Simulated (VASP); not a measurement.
# SnO (Pm-3m) in VASP: G0W0 quasiparticle levels with PBE

Aim: the G0W0 quasiparticle levels of SnO with PBE.

Everything below comes from runs of VASP 6.6.1. Logs are shortened: lines on timing, memory, paths and dates and some standing lists are left out, and cuts for length are marked.

## 1. The cell of the first run

It takes space group Pm-3m (No. 221, cubic). Conventional cell: a = 3.103 Å, b = 3.103 Å, c = 3.103 Å, α = 90.00°, β = 90.00°, γ = 90.00°. Sn (site symmetry m-3m) has 8 O at 2.69 Å and 6 Sn at 3.10 Å within 3.5 Å. O (site symmetry m-3m) has 8 Sn at 2.69 Å and 6 O at 3.10 Å within 3.5 Å.

## 2. G0W0 quasiparticle levels, PBE

The input, POSCAR:

```
SnO
1.0
    3.1034067823      0.0000000000      0.0000000000
    0.0000000000      3.1034067823      0.0000000000
    0.0000000000      0.0000000000      3.1034067823
Sn O
1 1
Direct
    0.0000000000      0.0000000000      0.0000000000
    0.5000000000      0.5000000000      0.5000000000
```

The input, INCAR.step1:

```
PREC = Accurate ; ENCUT = 500
EDIFF = 1E-8 ; ISMEAR = 0
SIGMA = 0.01 ; LREAL = F
LASPH = T ; NELM = 100
ALGO = Normal ; LWAVE = T
LCHARG = F ; GGA = PE
```

The input, INCAR.step2:

```
PREC = Accurate ; ENCUT = 500
EDIFF = 1E-8 ; ISMEAR = 0
SIGMA = 0.01 ; LREAL = F
LASPH = T ; NELM = 1
ALGO = Exact ; LWAVE = T
LCHARG = F ; GGA = PE
NBANDS = 70 ; LOPTICS = T
ISTART = 1
```

The input, INCAR.step3:

```
PREC = Accurate ; ENCUT = 500
EDIFF = 1E-8 ; ISMEAR = 0
SIGMA = 0.01 ; LREAL = F
LASPH = T ; ALGO = EVGW0
LWAVE = F ; LCHARG = F
GGA = PE ; NELMGW = 1
NBANDS = 70 ; ENCUTGW = 80.0
NOMEGA = 48 ; PRECFOCK = Fast
ISTART = 1 ; NBANDSGW = 18
```

The input, KPOINTS:

```
regular mesh
0
Gamma
  4 4 4
```

Potentials or basis: VASP PAW PBE potentials, release 64 (Sn_d_GW, O_GW).

Started as:

```bash
cat potpaw_PBE.64/Sn_d_GW/POTCAR potpaw_PBE.64/O_GW/POTCAR > POTCAR
cp INCAR.step1 INCAR
mpirun -np 1 vasp_std > vasp.out
cp INCAR.step2 INCAR
mpirun -np 1 vasp_std > vasp.out
cp INCAR.step3 INCAR
mpirun -np 1 vasp_std > vasp.out
```

OUTCAR:

```text
PREC = Accurate
   ENCUT = 500
   EDIFF = 1E-8
   ISMEAR = 0
   LREAL = F
   LASPH = T
   GGA = PE
   NELMGW = 1
   ENCUTGW = 80.0
   PRECFOCK = Fast
   ISTART = 1

 ion  position               nearest neighbor table
   1  0.000  0.000  0.000-
   2  0.500  0.500  0.500-

  LATTYP: Found a simple cubic cell.
 ALAT       =     3.1034067823

  Lattice vectors:

 A1 = (   3.1034067823,   0.0000000000,   0.0000000000)
 A2 = (   0.0000000000,   3.1034067823,   0.0000000000)
 A3 = (   0.0000000000,   0.0000000000,   3.1034067823)

Analysis of symmetry for initial positions (statically):
=====================================================================
 Subroutine PRICEL returns:
 Original cell was already a primitive cell.

 Routine SETGRP: Setting up the symmetry group for a
 simple cubic supercell.

 Subroutine GETGRP returns: Found 48 space group operations
 (whereof 48 operations were pure point group operations)
 out of a pool of 48 trial point group operations.

The static configuration has the point symmetry O_h .

Analysis of symmetry for dynamics (positions and initial velocities):
=====================================================================
 Subroutine PRICEL returns:
 Original cell was already a primitive cell.

 Routine SETGRP: Setting up the symmetry group for a
 simple cubic supercell.

 Subroutine GETGRP returns: Found 48 space group operations
 (whereof 48 operations were pure point group operations)
 out of a pool of 48 trial point group operations.

The dynamic configuration has the point symmetry O_h .

 Subroutine INISYM returns: Found 48 space group operations
 (whereof 48 operations are pure point group operations),
 and found     1 'primitive' translations

----------------------------------------------------------------------------------------

                                     Primitive cell

  volume of cell :      29.8893

  direct lattice vectors                    reciprocal lattice vectors
     3.103406782  0.000000000  0.000000000     0.322226530  0.000000000  0.000000000
[... 44 lines left out ...]
  0.250000  0.000000  0.000000      6.000000
  0.500000  0.000000  0.000000      3.000000
  0.250000  0.250000  0.000000     12.000000
  0.500000  0.250000  0.000000     12.000000
  0.500000  0.500000  0.000000      3.000000
  0.250000  0.250000  0.250000      8.000000
  0.500000  0.250000  0.250000     12.000000
  0.500000  0.500000  0.250000      6.000000
  0.500000  0.500000  0.500000      1.000000
   k-points           NKPTS =     10   k-points in BZ     NKDIM =     64   number of bands    NBANDS=     70
   number of dos      NEDOS =    301   number of ions     NIONS =      2
   total plane-waves  NPLWV =  13824
   dimension x,y,z NGX =    24 NGY =   24 NGZ =   24
   dimension x,y,z NGXF=    48 NGYF=   48 NGZF=   48
   ions per type =               1   1
   NGX,Y,Z   is equivalent  to a cutoff of  12.86, 12.86, 12.86 a.u.
   NGXF,Y,Z  is equivalent  to a cutoff of  25.71, 25.71, 25.71 a.u.
 SYSTEM =  unknown system
   PREC   = accura    normal or accurate (medium, high low for compatibility)
   ISTART =      1    job   : 0-new  1-cont  2-samecut
   ICHARG =      0    charge: 1-file 2-atom 10-const
   ISPIN  =      1    spin polarized calculation?
   LNONCOLLINEAR =      F non collinear calculations
   LSORBIT =      F    spin-orbit coupling
   LASPH  =      T    aspherical Exc in radial PAW
   ENCUT  =  500.0 eV  36.75 Ry    6.06 a.u.   5.66  5.66  5.66*2*pi/ulx,y,z
   NELM   =     60;   NELMIN=  2; NELMDL=  0     # of ELM steps
   EDIFF  = 0.1E-07   stopping-criterion for ELM
   LREAL  =      F    real-space projection
   EDIFFG = 0.1E-06   stopping-criterion for IOM
   NSW    =      0    number of steps for IOM
   IBRION =     -1    ionic relax: 0-MD 1-quasi-New 2-CG
   NFREE  =      0    steps in history (QN), initial steepest desc. (CG)
   ISIF   =      0    stress and relaxation
   ISYM   =      3    0-nonsym 1-usesym 2-fastsym
   POTIM  = 0.5000    time-step for ionic-motion
   TEBEG  =    0.0;   TEEND  =   0.0 temperature during run
   PSTRESS=    0.0 pullay stress
   NELECT =      20.0000    total number of electrons
   NUPDOWN=      -1.0000    fix difference up-down
   EMIN   =  10.00;   EMAX   =-10.00  energy-range for DOS
   EFERMI =   0.00;   METHOD = LEGACY
   ISMEAR =     0;   SIGMA  =   0.01  broadening in eV -4-tet -1-fermi 0-gaus
   EFERMI_NEDOS =   21; number of points for ismear=-14 and -15
   IALGO  =     38    algorithm
   IMIX   =      4    mixing-type and parameters
     AMIX     =   0.40;   BMIX     =  1.00
     AMIX_MAG =   1.60;   BMIX_MAG =  1.00
  volume/ion in A,a.u.               =      14.94       100.85
  Fermi-wavevector in a.u.,A,eV,Ry     =   1.431900  2.705899 27.896550  2.050339
  Thomas-Fermi vector in A             =   2.551586
   LORBIT       =      0    0 simple, 1 ext, 2 COOP (PROOUT), +10 PAW based schemes
   GGA     = PE    functional components
   LHFCALC =     T    Hartree Fock is set to
   PRECFOCK=fast      Normal, Fast or Accurate (Low or Medium for compatibility)
   ENCUT4O =  -1.0   cutoff for four orbital integrals eV
   NKREDX  =     1    reduce k-point grid by
   NKREDY  =     1    reduce k-point grid by
   NKREDZ  =     1    reduce k-point grid by
   AEXX    =    1.0000 exact exchange contribution
   HFSCREEN=    0.0000 screening length (either q_TF or 0.3 A-1)
   HFSCREENC=   0.0000 screening length for correlation (either q_TF or 0.3 A-1)
   ENCUTFOCK=  -1.0 apply spherical cutoff to Coloumb kernel
   IVDW    =     0    specifies the selected vdW correction
   LEPSILON=     F    determine dielectric tensor
   LRPA    =     F    only Hartree local field effects (RPA)
   LRPAFORCE           =     F    calculate RPA forces
   ENCUTGW             =  80.0    cutoff for response function in eV
   ENCUTGWSOFT         =  64.0    soft cutoff for Coulomb kernel in GW response function in eV
   ENCUTLF             =  -1.0    cutoff for local field effects
   NELMGW              =     1    number of iterations in solving QP/BSE equation
   NELMHF              =     1    number of iterations in the inner HF iteration
   NKREDLFX            =     1    NKREDLFY  =   1   NKREDLFZ  =   1
 non-spin polarized calculation
 Gauss-broadening in eV      SIGMA  =   0.01
  energy-cutoff  :      500.00
  volume of cell :       29.89
 maximum number of plane-waves:       770
 NGX is ok and might be reduce to    24
  NGX = 14; NGY = 14; NGZ = 14
   NGX = 11   NGY = 11   NGZ = 11
 maximum number of plane-waves:        57
 NGX is ok and might be reduce to    10

 QP shifts <psi_nk| G(iteration)W_0 |psi_nk>: iteration 1
 for sc-GW calculations column KS-energies equals QP-energies in previous step
 and V_xc(KS)=  KS-energies - (<T + V_ion + V_H > + <T+V_H+V_ion>^1  + <V_x>^1)

 k-point   1 :       0.0000    0.0000    0.0000
  band No.  KS-energies  QP-energies   sigma(KS)   V_xc(KS)     V^pw_x(r,r')   Z            occupation Imag(sigma)

      1     -15.5168     -17.9388     -20.8513     -17.3414     -26.9120       0.6901       2.0000       0.3553
      2     -15.5168     -17.9388     -20.8513     -17.3414     -26.9120       0.6901       2.0000       0.3553
      3     -15.1393     -17.6133     -21.1604     -17.5949     -27.1779       0.6939       2.0000       0.3108
      4     -15.1393     -17.6133     -21.1604     -17.5949     -27.1779       0.6939       2.0000       0.3108
      5     -15.1393     -17.6133     -21.1604     -17.5949     -27.1779       0.6939       2.0000       0.3108
      6     -11.8552     -12.1917     -18.3607     -17.7982     -29.0489       0.5984       2.0000       1.6075
[... 195 lines left out ...]
      4     -15.0586     -17.5328     -21.2143     -17.6664     -27.1816       0.6974       2.0000       0.3086
      5     -15.0586     -17.5328     -21.2143     -17.6664     -27.1816       0.6974       2.0000       0.3086
      6     -10.4277     -10.8196     -20.5637     -19.8985     -31.1829       0.5891       2.0000       1.2065
[... 10 lines left out ...]
     17      26.0416      26.8819     -11.5213     -12.5739      -5.0990       0.7984       0.0000      -0.8636
     18      31.8756      33.2077     -10.3989     -12.1054      -3.9141       0.7806       0.0000      -1.0952
```

OUTCAR.step2:

```text
PREC = Accurate
   ENCUT = 500
   EDIFF = 1E-8
   ISMEAR = 0
   LREAL = F
[... 789 lines left out ...]
     0.00000    33.40456    33.40456    33.40456     0.00000    -0.00000     0.00000
     1.25091   -27.72698   -27.72698   -27.72698     0.00000    -0.00000     0.00000
     2.50182    13.96275    13.96275    13.96275     0.00000    -0.00000     0.00000
     3.75273   -12.63880   -12.63880   -12.63880    -0.00000    -0.00000    -0.00000
     5.00364    -8.29298    -8.29298    -8.29298     0.00000     0.00000    -0.00000
     6.25454    -5.82200    -5.82200    -5.82200     0.00000     0.00000    -0.00000
[... 92 lines left out ...]
   122.58907     0.91872     0.91872     0.91872    -0.00000     0.00000    -0.00000
   123.83998     0.92077     0.92077     0.92077    -0.00000     0.00000    -0.00000
```

Wall time 85 s (1 thread of AMD EPYC 9R45 (Zen 5), shared host); peak memory 0.26 GiB.

What came out:

| Property | Result |
| --- | --- |
| Band gap on the k mesh, mean-field level | 0.48 eV, indirect (least direct gap 1.18 eV) |
| Quasiparticle gap | 0.20 eV |
| Least direct quasiparticle gap | 1.44 eV |

Caveat: the k points lie up to 0.51 Å⁻¹ apart; screening cutoff and mesh are small and nothing is extrapolated, so the quasiparticle values aren't converged; spin-orbit coupling is left out, which moves the levels of the heavy elements. A k mesh can miss the band edges.

Refining the calculation:

The output of the VASP run above holds a warning:

```
Automatic setting of frequency mesh for GW failed. Frequency mesh
properly not suitable for determining QP energies. Consider
increasing number of kpoints.
```

The frequency grid, with NOMEGA = 48 and OMEGAMAX left to VASP, is too coarse for a Kohn–Sham gap of 0.48 eV. The warning speaks of k-points, but it appears when OMEGAMAX/NOMEGA is more than about half the Kohn–Sham gap, and a denser frequency grid ends it on the same k mesh.

The run was repeated with these lines in the INCAR, all else as before:

```
NOMEGA = 144
OMEGAMAX = 30
```

The warning no longer appears. A third run, with NOMEGA = 240, tests whether that is enough.

|  | first run | second run | third run |
| --- | --- | --- | --- |
| quasiparticle gap (eV) | 0.20 | 0.22 | 0.21 |
| least direct quasiparticle gap (eV) | 1.44 | 1.39 | 1.37 |

Here the coarse grid did little harm: the three values of the gap lie within 0.02 eV, and those of the direct gap within 0.07 eV. That could only be known by checking. The k mesh, the bands and the response cutoff are unchanged, so this says nothing about their convergence.

All runs used VASP 6.6.1, the later ones in a build with local bug fixes that don't change this comparison. The second took 66 s on one core of an Intel Xeon 6975P-C, on a shared host.
